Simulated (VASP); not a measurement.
Runs of VASP 6.6.1 on Si2GeP3. The structure is that of space group P4/mmm (No. 123), or close to it. The cells are those of the table. 

| task | cell | k mesh | cutoff (eV) | gap on the mesh (eV) | pressure (GPa) | relaxed volume (Å³/atom) | largest force (eV/Å) |
| --- | --- | --- | --- | --- | --- | --- | --- |
| single point | a = 3.207, b = 3.207, c = 9.109 Å, 6 atoms | 6 × 6 × 2 | 520 | none | -0.1 | - | 0.03 |
| relaxation of cell and atoms | relaxed from a = 3.207, b = 3.207, c = 9.109 Å, 6 atoms | 12 × 12 × 4 | 600 | - | 0.0 | 15.56 | 0.01 |
| single point | a = 3.184, b = 3.184, c = 9.215 Å, 6 atoms | 12 × 12 × 4 | 520 | none | -0.1 | - | 0.01 |
| relaxation of cell and atoms | relaxed from a = 3.259, b = 3.259, c = 9.868 Å, 6 atoms | 6 × 6 × 2 | 600 | - | 0.0 | 15.51 | 0.03 |
| single point | a = 3.259, b = 3.259, c = 9.868 Å, 6 atoms | 6 × 6 × 2 | 520 | none | -9.4 | - | (a) |

Alike in all rows: level PBE; potentials or basis VASP PAW PBE potentials, release 64 (Si, Ge_d, P); no spin polarisation; smearing gaussian 0.1 eV.

Task: Fill in the values left out.

Result: (a) 0.74.

Caveats: the bands computed are all filled at some k points, so no gap is given (some runs).

A k mesh can miss the band edges, and the runs leave out spin-orbit coupling on Ge.

A gap of «none» marks levels without a gap at the run's occupations.

Wall-clock times with 6 atoms in the input: PBE single point (3 runs), 80 s to 5.2 min each; PBE cell relaxation (2 runs), 23 to 24 min each. They ran on one MPI rank of virtual AMD Turin. Launch command: `mpirun -np 1 vasp_std > vasp.out`. The times give a sense of scale, and aren't a controlled comparison. The hosts were shared, so the times are rough.

Refining the calculation:

The output of some of the VASP runs behind these results holds a warning:

```
Your highest band is occupied at some k-points! Unless you are
performing a calculation for an insulator or semiconductor, without
unoccupied bands, you have included TOO FEW BANDS!! Please increase
the parameter NBANDS in file INCAR to ensure that the highest band
is unoccupied at all k-points. It is always recommended to include
a few unoccupied bands to accelerate the convergence of
molecular-dynamics runs (even for insulators or semiconductors),
since the presence of unoccupied bands improves wavefunction
prediction and helps to suppress 'band-crossings'.
```

With so few bands the highest one wasn't always empty. A run without an empty band can't tell whether further states should be occupied, and if they should, its results are off.

Each run in the table below was done again with the change shown and all else as before. The warning no longer appears. No other runs are compared here.

| run | change | quantity | first run | second run |
| --- | --- | --- | --- | --- |
| Si2GeP3, PBE, 6×6×2 mesh | NBANDS default → 31 | relaxed volume per atom (Å³) | 15.51 | 15.47 |
| Si2GeP3, PBE, 12×12×4 mesh | NBANDS default → 31 | relaxed volume per atom (Å³) | 15.56 | 15.57 |

The values in the table hardly move, which could only be known by checking.

All runs used VASP 6.6.1, the later ones in a build with local bug fixes. The second runs took 14 min to 16 min each on one core of an Intel Xeon, on a shared host.
